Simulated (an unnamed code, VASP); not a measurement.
**LuBe4: VASP beside the unnamed code**

```
Lu Be
1.0
    -2.32518    2.32518    2.32518
     2.32518   -2.32518    2.32518
     2.32518    2.32518   -2.32518
Lu Be
1 4
Direct
  0.00000 0.00000 0.00000
  0.00000 0.00000 0.50000
  0.50000 0.00000 0.00000
  0.50000 0.50000 0.50000
  0.00000 0.50000 0.00000
```

Change from the starting cell: species swapped into the NiHg4 type (Im-3m, No. 229).

Alike in both runs: task relaxation of cell and atoms; functional PBE; k mesh 6 × 6 × 6; occupations gaussian, width 0.1 eV; no spin polarisation.

```csv
,VASP,unnamed code
version,VASP 6.6.1,unnamed code
potentials or method,"VASP PAW PBE potentials, release 64 (Lu, Be)","scalar-relativistic, plane waves, PAW"
plane-wave cutoff (eV),600,420
valence electrons in the cell,33,33
```

VASP gave:

```
gap on the k mesh at the Fermi level, each at its own relaxed structure (eV) : none
relaxed volume (Å³/atom)                                                     : 21.95
relaxed cell length with the largest relative difference (Å)                 : 5.224
energy change over the relaxation (meV/atom)                                 : -1341
```

Task: What did the unnamed code give for the same quantities?

Result: gap on the k mesh at the Fermi level, each at its own relaxed structure (eV): none; relaxed volume (Å³/atom): 21.59; relaxed cell length with the largest relative difference (Å): 5.195; energy change over the relaxation (meV/atom): -1322.

A gap of «none» marks a metal or a gap that the smearing closes.

Caveats: the volume moved by over 15 % (VASP); the bands computed are all filled at some k points, so no gap is given. The runs have no spin-orbit coupling, so splittings on Lu are missing.

Run times:

|  | VASP | unnamed code |
| --- | --- | --- |
| wall time | not given | 24 s |
| run on | 1 core | 1 thread |
| processor | Intel Xeon Platinum 8259CL (Skylake/Cascade Lake) | Arm Neoverse V1 |
| launch command | `mpirun -np 1 vasp_std > vasp.out` | `dft run input.yaml --threads 1 --pin off --max-ram 2048MiB --backend cpu --events-out ev --progress --plain --runs-dir out` |

Each run was timed once on a host shared with other jobs, which can slow it. The unnamed code's time covers its whole relaxation, of 11 steps. The unnamed code was a development build. These times show the scale of the cost.

A closer look at the VASP input:

There is a warning in the output of the VASP run above:

```
Your highest band is occupied at some k-points! Unless you are
performing a calculation for an insulator or semiconductor, without
unoccupied bands, you have included TOO FEW BANDS!! Please increase
the parameter NBANDS in file INCAR to ensure that the highest band
is unoccupied at all k-points. It is always recommended to include
a few unoccupied bands to accelerate the convergence of
molecular-dynamics runs (even for insulators or semiconductors),
since the presence of unoccupied bands improves wavefunction
prediction and helps to suppress 'band-crossings'.
```

With 20 bands the highest one wasn't always empty. A run without an empty band can't tell whether further states should be occupied, and if they should, its results are off.

The run was repeated with this line in the INCAR, all else as before:

```
NBANDS = 28
```

The warning no longer appears.

|  | first run | second run |
| --- | --- | --- |
| relaxed volume per atom (Å³) | 21.95 | 21.94 |
| relaxed length of the first cell vector (Å) | 5.224 | 5.223 |

Here the values hardly move, which could only be known by checking.

Both runs used VASP 6.6.1, the later one in a build with local bug fixes.
